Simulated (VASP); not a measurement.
SbW2:

```
CELL_PARAMETERS angstrom
0.00000 3.13301 3.13301
3.13301 0.00000 3.13301
3.13301 3.13301 0.00000
ATOMIC_POSITIONS crystal
Sb 0.50000 0.50000 0.50000
W 0.25000 0.25000 0.25000
W 0.75000 0.75000 0.75000
```

The cell was built by a generator and needn't be a form met in nature.

- Program: VASP 6.6.1
- Task: relaxation of cell and atoms
- Functional: PBEsol
- Potentials or basis: VASP PAW PBE potentials, release 64 (Sb, W_sv)
- Cutoff: 600 eV
- k mesh: 7 × 7 × 7
- Occupations: fermi-dirac, width 0.05 eV
- Spin: no spin polarisation

At the start: pressure -5.2 GPa; volume 20.50 Å³/atom.

Q: How do energy, volume and symmetry change on relaxing?

A: Over 3 steps the energy falls by 9.8 meV/atom and the volume is 19.92 Å³/atom (-2.8 %); space group Fm-3m (No. 225, to 0.05 Å).

The path:
```
step  energy change (eV)  largest force (eV/Å)  pressure (GPa)  volume (Å³)
   1              0.0000                0.0000           -5.16        61.51
   2              0.1391                0.0000           14.60        55.81
   3             -0.0294                0.0000           -0.14        59.77
```

Final structure:
```
Sb W
1.0
     0.00000    3.10329    3.10329
     3.10329    0.00000    3.10329
     3.10329    3.10329    0.00000
Sb W
1 2
Direct
  0.50000 0.50000 0.50000
  0.25000 0.25000 0.25000
  0.75000 0.75000 0.75000
```

Caveat: the PAW data sets were made with another functional, which shifts forces and pressure a little.

Cost: the PBEsol cell relaxation behind this (3 atoms in its input) took 53 s of wall time on one MPI rank of Intel Xeon 6975P-C (Granite Rapids). Launch command: `mpirun -np 1 vasp_std > vasp.out`. The host was shared with other jobs.

Follow-up:

There is a warning in the output of the VASP run above:

```
Your highest band is occupied at some k-points! Unless you are
performing a calculation for an insulator or semiconductor, without
unoccupied bands, you have included TOO FEW BANDS!! Please increase
the parameter NBANDS in file INCAR to ensure that the highest band
is unoccupied at all k-points. It is always recommended to include
a few unoccupied bands to accelerate the convergence of
molecular-dynamics runs (even for insulators or semiconductors),
since the presence of unoccupied bands improves wavefunction
prediction and helps to suppress 'band-crossings'.
```

With 20 bands the highest one wasn't always empty. A run without an empty band can't tell whether further states should be occupied, and if they should, its results are off.

The run was repeated with this line in the INCAR, and nothing else changed:

```
NBANDS = 28
```

The warning no longer appears.

|  | first run | second run |
| --- | --- | --- |
| relaxed volume per atom (Å³) | 19.92 | 19.92 |

Here the values hardly move, which could only be known by checking.

Both runs used VASP 6.6.1, the later one in a build with local bug fixes. The second took 73 s on one core of an Intel Xeon Platinum 8259CL, on a shared host.
